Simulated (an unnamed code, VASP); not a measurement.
# HfS2 in two plane-wave programs, part 2 of 3

Aim: how closely do two programs agree when they are given the same cell, functional and k mesh? The cell is taken from a series of VASP runs on this material, whose earlier steps may have relaxed, scaled or displaced it; both programs get it as it stands.

VASP 6.6.1 and the unnamed code.

So far: The starting structure; VASP: zone-centre phonons, PBE.

## Step 2: VASP: zone-centre phonons, PBE (continued)

Level of this step: PBE; plane waves and PAW (Hf_pv, S) (VASP).

Parts of OUTCAR (step 2):

```text
ion  position               nearest neighbor table
   1  0.000  0.000  0.000-   2 2.55   3 2.55   2 2.55   3 2.55   2 2.55   3 2.55
   2  0.667  0.333  0.782-   1 2.55   1 2.55   1 2.55
   3  0.333  0.667  0.218-   1 2.55   1 2.55   1 2.55

  LATTYP: Found a hexagonal cell.
 ALAT       =     3.6470469358
 C/A-ratio  =     1.8134532491

 Subroutine GETGRP returns: Found 12 space group operations
 (whereof 12 operations were pure point group operations)

The static configuration has the point symmetry D_3d.

 Found     17 irreducible k-points:

   k-points           NKPTS =     17   k-points in BZ     NKDIM =     17   number of bands    NBANDS=     17

   dimension x,y,z NGX =    24 NGY =   24 NGZ =   48
   dimension x,y,z NGXF=    48 NGYF=   48 NGZF=   96

   ENCUT  =  400.0 eV  29.40 Ry    5.42 a.u.   5.95  5.95 10.79*2*pi/ulx,y,z

   NELECT =      22.0000    total number of electrons

 k-points in reciprocal lattice and weights: Automatic mesh
   0.00000000  0.00000000  0.00000000       0.009
   0.16666667  0.00000000  0.00000000       0.056
   0.33333333  0.00000000  0.00000000       0.056
   0.50000000  0.00000000  0.00000000       0.028
   0.16666667  0.16666667  0.00000000       0.056
   0.33333333  0.16666667  0.00000000       0.111
   0.33333333  0.33333333  0.00000000       0.019
   0.00000000  0.00000000  0.33333333       0.019
   0.16666667  0.00000000  0.33333333       0.056
[...]
-0.16666667  0.50000000  0.33333333       0.111
   0.33333333  0.33333333  0.33333333       0.037

 average (electrostatic) potential at core
       1 -40.4795       2 -88.3117       3 -88.3117

  Total        0.0083108      0.0083108      0.0132532      0.0000000      0.0000000      0.0000000
  in kB        0.1747809      0.1747809      0.2787222      0.0000000      0.0000000      0.0000000
  external PRESSURE =       0.2094280 kB  Pullay stress =       0.0000000 kB

  energy-cutoff  :      400.00
  volume of cell :       76.18
      direct lattice vectors                 reciprocal lattice vectors
     3.647046936  0.000000000  0.000000000     0.274194442  0.158306235  0.000000000
    -1.823523468  3.158435295  0.000000000     0.000000000  0.316612470  0.000000000
     0.000000000  0.000000000  6.613749116     0.000000000  0.000000000  0.151200171

 POSITION                                       TOTAL-FORCE (eV/Angst)
 -----------------------------------------------------------------------------------
      0.00000      0.00000      0.00000         0.000000      0.000000      0.000000
      1.82352      1.05281      5.17150        -0.000000      0.000000      0.005255
     -0.00000      2.10562      1.44225         0.000000     -0.000000     -0.005255
 -----------------------------------------------------------------------------------
    total drift:                                0.000000      0.000000     -0.000000

 MACROSCOPIC STATIC DIELECTRIC TENSOR (including local field effects in DFT)
 ------------------------------------------------------
          10.367110    -0.000000     0.000000
          -0.000000    10.367110     0.000000
           0.000000     0.000000     3.546315
 ------------------------------------------------------

 PIEZOELECTRIC TENSOR (including local field effects)  for field in x, y, z        (C/m^2)
          XX          YY          ZZ          XY          YZ          ZX
  --------------------------------------------------------------------------------
  x     0.00000     0.00000     0.00000     0.00000     0.00000     0.00000
  y     0.00000     0.00000     0.00000     0.00000     0.00000     0.00000
  z     0.00000     0.00000     0.00000     0.00000     0.00000     0.00000

 BORN EFFECTIVE CHARGES (including local field effects) (in |e|, cummulative output)
 ---------------------------------------------------------------------------------
 ion    1
    1     7.34979     0.00000     0.00000
    2     0.00000     7.34979    -0.00000
    3     0.00000    -0.00000     1.44567
 ion    2
    1    -3.67490     0.00000     0.00000
    2     0.00000    -3.67490     0.00000
    3     0.00000     0.00000    -0.72283
 ion    3
    1    -3.67490     0.00000     0.00000
    2     0.00000    -3.67490     0.00000
    3     0.00000     0.00000    -0.72283

 Eigenvectors and eigenvalues of the dynamical matrix
 ----------------------------------------------------

   1 f  =    9.475734 THz    59.537792 2PiTHz  316.076461 cm-1    39.188469 meV
             X         Y         Z           dx          dy          dz
      0.000000  0.000000  0.000000    -0.000000    0.000000   -0.000000
      1.823523  1.052812  5.171504    -0.000000    0.000000   -0.707107
     -0.000000  2.105624  1.442245     0.000000   -0.000000    0.707107

   2 f  =    9.077343 THz    57.034630 2PiTHz  302.787581 cm-1    37.540859 meV
             X         Y         Z           dx          dy          dz
      0.000000  0.000000  0.000000    -0.000000   -0.000000    0.514234
      1.823523  1.052812  5.171504    -0.000000    0.000000   -0.606450
     -0.000000  2.105624  1.442245     0.000000   -0.000000   -0.606450

   3 f  =    7.556090 THz    47.476315 2PiTHz  252.044040 cm-1    31.249464 meV
             X         Y         Z           dx          dy          dz
      0.000000  0.000000  0.000000    -0.000000   -0.000000    0.000000
      1.823523  1.052812  5.171504    -0.000082   -0.707107    0.000000
     -0.000000  2.105624  1.442245     0.000082    0.707107    0.000000

   4 f  =    7.556090 THz    47.476315 2PiTHz  252.044040 cm-1    31.249464 meV
             X         Y         Z           dx          dy          dz
      0.000000  0.000000  0.000000    -0.000000   -0.000000    0.000000
      1.823523  1.052812  5.171504     0.707107   -0.000082   -0.000000
     -0.000000  2.105624  1.442245    -0.707107    0.000082   -0.000000

   5 f  =    4.076422 THz    25.612917 2PiTHz  135.974813 cm-1    16.858721 meV
             X         Y         Z           dx          dy          dz
      0.000000  0.000000  0.000000    -0.000118    0.512835   -0.000000
      1.823523  1.052812  5.171504     0.000140   -0.607042   -0.000000
     -0.000000  2.105624  1.442245     0.000140   -0.607042   -0.000000

   6 f  =    4.076422 THz    25.612917 2PiTHz  135.974813 cm-1    16.858721 meV
             X         Y         Z           dx          dy          dz
      0.000000  0.000000  0.000000    -0.512835   -0.000118   -0.000000
      1.823523  1.052812  5.171504     0.607042    0.000140    0.000000
     -0.000000  2.105624  1.442245     0.607042    0.000140    0.000000

   7 f/i=    0.001107 THz     0.006958 2PiTHz    0.036938 cm-1     0.004580 meV
             X         Y         Z           dx          dy          dz
      0.000000  0.000000  0.000000    -0.000000   -0.000000   -0.857650
      1.823523  1.052812  5.171504    -0.000000   -0.000000   -0.363618
     -0.000000  2.105624  1.442245    -0.000000   -0.000000   -0.363618

   8 f/i=    0.006150 THz     0.038642 2PiTHz    0.205145 cm-1     0.025435 meV
             X         Y         Z           dx          dy          dz
      0.000000  0.000000  0.000000    -0.417503    0.750128   -0.000000
      1.823523  1.052812  5.171504    -0.176355    0.316857   -0.000000
     -0.000000  2.105624  1.442245    -0.176355    0.316857   -0.000000

   9 f/i=    0.006150 THz     0.038642 2PiTHz    0.205145 cm-1     0.025435 meV
             X         Y         Z           dx          dy          dz
      0.000000  0.000000  0.000000    -0.750128   -0.417503    0.000000
      1.823523  1.052812  5.171504    -0.316857   -0.176355    0.000000
     -0.000000  2.105624  1.442245    -0.316857   -0.176355    0.000000

 MACROSCOPIC STATIC DIELECTRIC TENSOR IONIC CONTRIBUTION
 ------------------------------------------------------
          40.108436    -0.000000    -0.000000
          -0.000000    40.108436     0.000000
          -0.000000     0.000000     0.312012
 ------------------------------------------------------

 ELASTIC MODULI CONTR FROM IONIC RELAXATION (kBar)
 Direction    XX          YY          ZZ          XY          YZ          ZX
 --------------------------------------------------------------------------------
 XX        -403.9914   -276.4550   -585.0333      0.0000    209.1779     -0.0000
 YY        -276.4550   -403.9914   -585.0333      0.0000   -209.1779     -0.0000
 ZZ        -585.0333   -585.0333  -1005.9982      0.0000     -0.0000     -0.0000
 XY           0.0000      0.0000      0.0000    -63.7682      0.0000    191.7107
 YZ         209.1779   -209.1779     -0.0000      0.0000   -686.1630     -0.0000
 ZX          -0.0000     -0.0000     -0.0000    191.7107     -0.0000   -576.3528
 --------------------------------------------------------------------------------

 PIEZOELECTRIC TENSOR IONIC CONTR  for field in x, y, z        (C/m^2)
          XX          YY          ZZ          XY          YZ          ZX
  --------------------------------------------------------------------------------
  x     0.00000    -0.00000     0.00000    -0.00000    -0.00000     0.00000
  y     0.00000    -0.00000     0.00000     0.00000    -0.00000    -0.00000
  z     0.00000     0.00000     0.00000     0.00000     0.00000    -0.00000
```

Measured cost of the runs behind these results (PBE, HfS2, 3 atoms, k-mesh 6×6×3), on shared hosts:

| program | run | cutoff | hardware | wall time |
| --- | --- | --- | --- | --- |
| VASP | DFPT phonons and dielectric response | 400 eV | 2 MPI ranks of AMD EPYC 7R43 (Zen 3) | not given |
| unnamed code | DFPT phonons | 420 eV | 4 threads of Arm Neoverse N1 | 92 s |

## Correction: LASPH was left off and too coarse a k mesh for the dielectric tensor

The input of VASP's phonon run of HfS2 at PBE doesn't set LASPH, which is off by default. Inside the PAW spheres, exchange and correlation then miss part of what the density's non-spherical shape contributes. That usually matters most for d and f shells, such as those of Hf, and VASP doesn't warn of it.

The dielectric tensor of the same run comes from a 6×6×3 mesh. It converges far more slowly with the k mesh than the energy does, because the transitions with the least energy weigh most and often lie in a small part of the zone. VASP doesn't warn of that, so only denser meshes can show it.

The rerun turns LASPH on and has a denser mesh (without the modes, to save time). Changes to INCAR:

```diff
-IBRION = 8
+LASPH = .TRUE.
```

KPOINTS:

```
Automatic mesh
0
Gamma
18 18 9
0 0 0
```

VASP rounds the bands to 24 for these ranks. The runs side by side:

| run | LASPH | k mesh | ε∞ xx | Born charge xx of the first Hf (e) | Born charge zz of the first Hf (e) | Born charge xx of the first S (e) |
| --- | --- | --- | --- | --- | --- | --- |
| first run | off | 6×6×3 | 10.367 | 7.350 | 1.446 | -3.675 |
| the same again | off | 6×6×3 | 10.368 | 7.350 | 1.446 | -3.675 |
| test | on | 9×9×5 | 9.207 | 6.811 | 1.424 | -3.405 |
| test | on | 12×12×6 | 8.956 | 6.729 | 1.421 | -3.364 |
| rerun | on | 18×18×9 | 8.897 | 6.714 | 1.422 | -3.357 |

The last step of the series changes these results by at most 0.060 in ε∞ and 0.015 e, which is about how well the rerun is converged in these settings. The first run was on 2 MPI ranks of AMD EPYC 7R43 (Zen 3), shared host. The new runs used another build of VASP 6.6.1, on 16 MPI ranks of AMD EPYC (Zen 3) in a virtual machine, shared host.

ε∞ xx goes from 10.367 to 8.897 (-14.2 %), the Born charge xx of the first Hf goes from 7.350 to 6.714 e (-8.6 %) and the Born charge xx of the first S goes from -3.675 to -3.357 e (-8.6 %). The new values replace the first ones. Whatever else rests on the first run is still printed as it gave it, and may be off too.

(Part 2 of 3 ends here.)

[Lines on the potential files, build, host, timing and source positions are cut from VASP's logs without a mark.]

[Logs are printed without paths, hosts, clocks, repeated set-up lines and the standing remarks that a program may print on its own settings, such as how far it seeks lower states.]

[Hosts, paths, dates, database ids (printed as entryN), source tags and the programs' standing remarks are cut or masked in the printed files.]
